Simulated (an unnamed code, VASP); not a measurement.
# Ta in two plane-wave programs, part 3 of 3

Wanted: the spread between two codes on one cell, functional and k mesh. The cell is taken from a series of runs on this material, whose earlier steps may have relaxed, scaled, displaced or heated it; both programs get it as it stands.

VASP 6.6.1 and the unnamed code.

So far: unnamed code: elastic constants, LDA, pair 1; VASP: elastic constants, LDA, pair 1; Side by side; VASP: elastic constants, LDA, pair 2; the unnamed code: elastic constants, LDA, pair 2; Comparison.

## 8. VASP: elastic constants, LDA, pair 3

Level of this step: LDA; plane waves and PAW (Ta_pv) (VASP).

Elastic constants are differences of stresses under small strains, so they test the stress and the mesh. The cell compared in this pair holds 17.12 Å³, against 14.97 Å³ for the pair before.

File INCAR:

```
SYSTEM = Ta
PREC = Accurate
ENCUT = 500
EDIFF = 1E-08
NELM = 120
ISMEAR = 0
SIGMA = 0.1
LREAL = .FALSE.
ALGO = Normal
GGA = CA
NBANDS = 11
LASPH = .TRUE.
LORBIT = 11
LWAVE = .FALSE.
LCHARG = .FALSE.
ISIF = 3
IBRION = 6
NFREE = 2
POTIM = 0.015
NSW = 1
GGA_COMPAT = .FALSE.
KPAR = 2
```

File POSCAR:

```
Ta
1.0
   -1.6235181930      1.6235181930      1.6235181930
    1.6235181930     -1.6235181930      1.6235181930
    1.6235181930      1.6235181930     -1.6235181930
Ta
1
Direct
    0.0000000000      0.0000000000      0.0000000000
```

File KPOINTS:

```
Automatic mesh
0
Gamma
8 8 8
0 0 0
```

PAW data sets: Ta_pv (LDA family, release 64).

Started as:

```console
$ mpirun -np 2 vasp_std
```

Numbers of over 12 decimals in the logs are rounded to 6 here.

The log of the run:

```text
[... set-up lines as in an earlier step ...]
 entering main loop
       N       E                     dE             d eps       ncg     rms          rms(c)
DAV:   1     0.571913822390E+02    0.57191E+02   -0.60461E+03   646   0.920E+02
DAV:   2    -0.123527641969E+02   -0.69544E+02   -0.67525E+02   757   0.254E+02
DAV:   3    -0.133123988882E+02   -0.95963E+00   -0.95634E+00   769   0.283E+01
DAV:   4    -0.133153503689E+02   -0.29515E-02   -0.29513E-02   708   0.168E+00
[...]
DAV:   9    -0.128673312762E+02   -0.69722E-05   -0.28876E-05   730   0.509E-02    0.260E-02
DAV:  10    -0.128673311117E+02    0.16452E-06   -0.24924E-06   701   0.189E-02    0.110E-03
DAV:  11    -0.128673311059E+02    0.57826E-08   -0.40372E-08   728   0.238E-03
   1 F= -.12867331E+02 E0= -.12865485E+02  d E =-.369213E-02
[... from here on, the cycles between the ionic steps are left out ...]
   2 F= -.12865245E+02 E0= -.12863755E+02  d E =-.298110E-02
   3 F= -.12861620E+02 E0= -.12859802E+02  d E =-.363435E-02
   4 F= -.12865245E+02 E0= -.12863755E+02  d E =-.298103E-02
   6 F= -.12865245E+02 E0= -.12863755E+02  d E =-.298103E-02
   7 F= -.12861620E+02 E0= -.12859802E+02  d E =-.363445E-02
   8 F= -.12865859E+02 E0= -.12864001E+02  d E =-.371614E-02
   9 F= -.12865859E+02 E0= -.12864001E+02  d E =-.371610E-02
  10 F= -.12865859E+02 E0= -.12864001E+02  d E =-.371611E-02
  11 F= -.12865859E+02 E0= -.12864001E+02  d E =-.371610E-02
  12 F= -.12865859E+02 E0= -.12864001E+02  d E =-.371611E-02
  13 F= -.12865859E+02 E0= -.12864001E+02  d E =-.371610E-02
  14 F= -.12867332E+02 E0= -.12865486E+02  d E =-.369215E-02
  15 F= -.12867332E+02 E0= -.12865486E+02  d E =-.369215E-02
 Finite differences progress:
  Degree of freedom:   7/  7
  Displacement:        2/  2
  Total:              14/ 14
```

Parts of OUTCAR (step 8):

```text
  Total        0.1057773      0.1057773      0.1057773      0.0000000      0.0000000      0.0000000
  in kB        9.9008300      9.9008300      9.9008300      0.0000000      0.0000000      0.0000000
  external PRESSURE =       9.9008300 kB  Pullay stress =       0.0000000 kB

 POSITION                                       TOTAL-FORCE (eV/Angst)
 -----------------------------------------------------------------------------------
     -0.01500      0.00000      0.00000        -0.000000     -0.000000     -0.000000
 -----------------------------------------------------------------------------------
    total drift:                                0.000004      0.000000      0.000000

  FREE ENERGIE OF THE ION-ELECTRON SYSTEM (eV)
  ---------------------------------------------------
  free  energy   TOTEN  =       -12.8673318933 eV

  energy  without entropy=      -12.8636397464  energy(sigma->0) =      -12.86548582

[... 3 further parts left out ...]
[key lines of the parts left out:]
E-fermi :   5.7583
```

Levels, forces or a CONTCAR printed for this step are those of its last displaced cell, not of the structure at rest.

## 9. The unnamed code: elastic constants, LDA, pair 3

The same cell, functional (in two slightly different forms), mesh and smearing now go to the unnamed code, which takes its cutoff from its data sets.

The cell is taken from a series of runs on this material, whose earlier steps may have relaxed, scaled, displaced or heated it; both programs get it as it stands.

File input.yaml:

```yaml
crystal:
  lattice:
    - [-1.623518193, 1.623518193, 1.623518193]
    - [1.623518193, -1.623518193, 1.623518193]
    - [1.623518193, 1.623518193, -1.623518193]
  atoms:
    - { symbol: Ta, position: [0.0, 0.0, 0.0] }
kpoints:
  mp_grid: { grid: [8, 8, 8] }
hamiltonian:
  xc: lda
scf:
  occupations: { method: gaussian, width: 0.1 }
output:
  forces: true
  stress: true
  eigenvalues: true
elastic:
  mode: relaxed_ion
  stencil: two_point
```

Started as:

```console
$ dft run input.yaml --threads 4 --pin off --max-ram 8192MiB --backend cpu --events-out ev --progress --plain --runs-dir out
```

The log of the run:

```text
[...]
Crystal: 1 atoms, lattice volume = 17.117 Å³
Basis set: ecut = 420 eV, 321 PW (Γ)
Bands: 11, of which v1, the nominal top of the filled ones, is band 7 counted from 1 (6 counted from 0)
Symmetry: 48 space group operations
[...]
k-points: 29 of 512
[...]
2.000e-3       0.6243       -9682.6501062       5    9984    370   relax 0 steps, max|allowed force component| 0.00e0 eV/Å
[...]
δ    σ_23 (GPa)             F (eV)   n_scf  n_hpsi   n_pw
    -2.000e-3      -0.2460       -9682.6501484       6   16237    370   relax 0 steps, max|allowed force component| 0.00e0 eV/Å
     2.000e-3       0.2459       -9682.6501484       4   14101    370   relax 0 steps, max|allowed force component| 0.00e0 eV/Å
[key lines of the parts left out:]
SCF converged after 8 iterations
Free energy (F): -9682.650170 eV
Fermi energy:    19.330391 eV
P = ⅓ Tr σ = -0.0136 GPa (-0.136 kbar)
```

Elapsed: 2.4 s, on 4 threads of Arm Neoverse N1, shared host; peak memory 0.28 GiB.

## 10. Side by side

What differs besides the data sets and the points named for the pairs above, as far as they apply: the data sets hold 13 valence electrons in the unnamed code (on its default PAW (the set named soft_2) files) and 11 in VASP. Total energies have different zeros and are not compared.

Compared:

| quantity | unnamed code | VASP | difference |
| --- | --- | --- | --- |
| C11 (GPa) | 309.6 | 332.6 | -6.91 % |
| C22 (GPa) | 309.6 | 332.6 | -6.91 % |
| C33 (GPa) | 309.6 | 332.6 | -6.91 % |
| C12 (GPa) | 195.7 | 188.4 | +3.87 % |
| C13 (GPa) | 195.7 | 188.4 | +3.87 % |
| C23 (GPa) | 195.7 | 188.4 | +3.87 % |
| C44 (GPa) | 123.0 | 123.2 | -0.14 % |
| C55 (GPa) | 123.0 | 123.2 | -0.14 % |
| C66 (GPa) | 123.0 | 123.2 | -0.14 % |

## 11. Outcome

| Property | Result |
| --- | --- |
| difference in C11 (elastic constants, LDA, pair 1) | 23 % |
| difference in C11 (elastic constants, LDA, pair 2) | 71 % |
| difference in C11 (elastic constants, LDA, pair 3) | -6.9 % |

What this shows: The difference in C11 is 71 % (elastic constants, LDA, pair 2), beyond the 5 % picked in this series as the mark of a large difference. The data sets hold unlike numbers of valence electrons (13 in the unnamed code and 11 in VASP), so part of the differences may come from the potentials. What causes the difference of the elastic constants, LDA, pair 1 pair stays open here. What causes the difference of the elastic constants, LDA, pair 2 pair stays open here. What causes the difference of the elastic constants, LDA, pair 3 pair stays open here. 1 further pair of this series is not shown here. Such differences can come from data sets, numerical settings and the points named under the comparisons, not from the functional's error against experiment.

## Going back: too coarse a k mesh for elastic constants

The run discussed here is from an earlier part, so its input isn't shown above.

The elastic constants of VASP's elastic run of Ta at LDA with a volume of 23.57 Å³ an atom come from the Γ point alone. They are small differences of stresses, which magnify any error of sampling. Where there is no gap, a strain also moves states across the Fermi level, and with few k points each crossing weighs heavily, so the shear constants above all can be far off. VASP doesn't warn of that. The tensor has a negative eigenvalue, which would make the crystal mechanically unstable.

Below, "first run" is VASP's elastic run of Ta at LDA with a volume of 23.57 Å³ an atom, whose input and log are not printed here. The reruns have denser meshes. The cell needs mending first: a single point on an 18×18×18 mesh shows a stress of up to 36.9 GPa on it. It is relaxed there (ISIF = 3; 2 runs), which takes its volume from 23.57 to 17.28 Å³ an atom, and the series runs on that cell. The relaxation frees the cell's shape and the atoms too, within their symmetry. So the new constants are those of the relaxed structure (space group No. 229), which lies 0.936 eV an atom below the first run's on that mesh, and needn't be the material's lowest.

The rerun's KPOINTS:

```
Automatic mesh
0
Gamma
40 40 40
0 0 0
```

The runs side by side:

| run | k mesh | volume (Å³/atom) | C11 (GPa) | C12 (GPa) | C44 (GPa) |
| --- | --- | --- | --- | --- | --- |
| first run | 1×1×1 | 23.57 | -299.5 | 446.2 | -977.5 |
| the same again | 1×1×1 | 23.57 | -299.5 | 446.2 | -977.5 |
| test | 14×14×14 | 17.28 | 320.5 | 174.0 | 79.0 |
| test | 20×20×20 | 17.28 | 310.4 | 174.0 | 71.9 |
| test | 24×24×24 | 17.28 | 313.8 | 174.8 | 79.7 |
| test | 28×28×28 | 17.28 | 302.0 | 177.4 | 74.1 |
| test | 34×34×34 | 17.28 | 304.8 | 176.4 | 75.0 |
| rerun | 40×40×40 | 17.28 | 305.4 | 176.1 | 73.9 |

The last three rows agree within 3.5 GPa, so the tabulated values have converged to about that. The first run was on 2 MPI ranks of Intel Xeon Platinum 8488C (Sapphire Rapids), shared host. The later ones used another build of VASP 6.6.1, on AMD EPYC (Zen 3 and Zen 4) in virtual machines on shared hosts.

C11 goes from -299.5 to 305.4 GPa, C12 goes from 446.2 to 176.1 GPa and C44 goes from -977.5 to 73.9 GPa. The rerun's tensor is that of a stable crystal, so the instability came from the set-up. The first constants and cell are no properties of Ta. The unnamed code's run of that pair had the same setting and wasn't repeated, so the pair only shows how the two programs differ on such a set-up. The constants that this study has on 2×2×2, 8×8×8 and 16×16×16 are from a coarser mesh than the series needed too, and shouldn't be taken as converged.

[Lines on the potential files, build, host, timing and source positions are cut from VASP's logs without a mark.]

[Logs are printed without paths, hosts, clocks, repeated set-up lines and the standing remarks that a program may print on its own settings, such as how far it seeks lower states.]

[Hosts, paths, dates, database ids (printed as entryN), source tags and the programs' standing remarks are cut or masked in the printed files.]

[VASP runs that did not converge can be left out without a line of their own.]
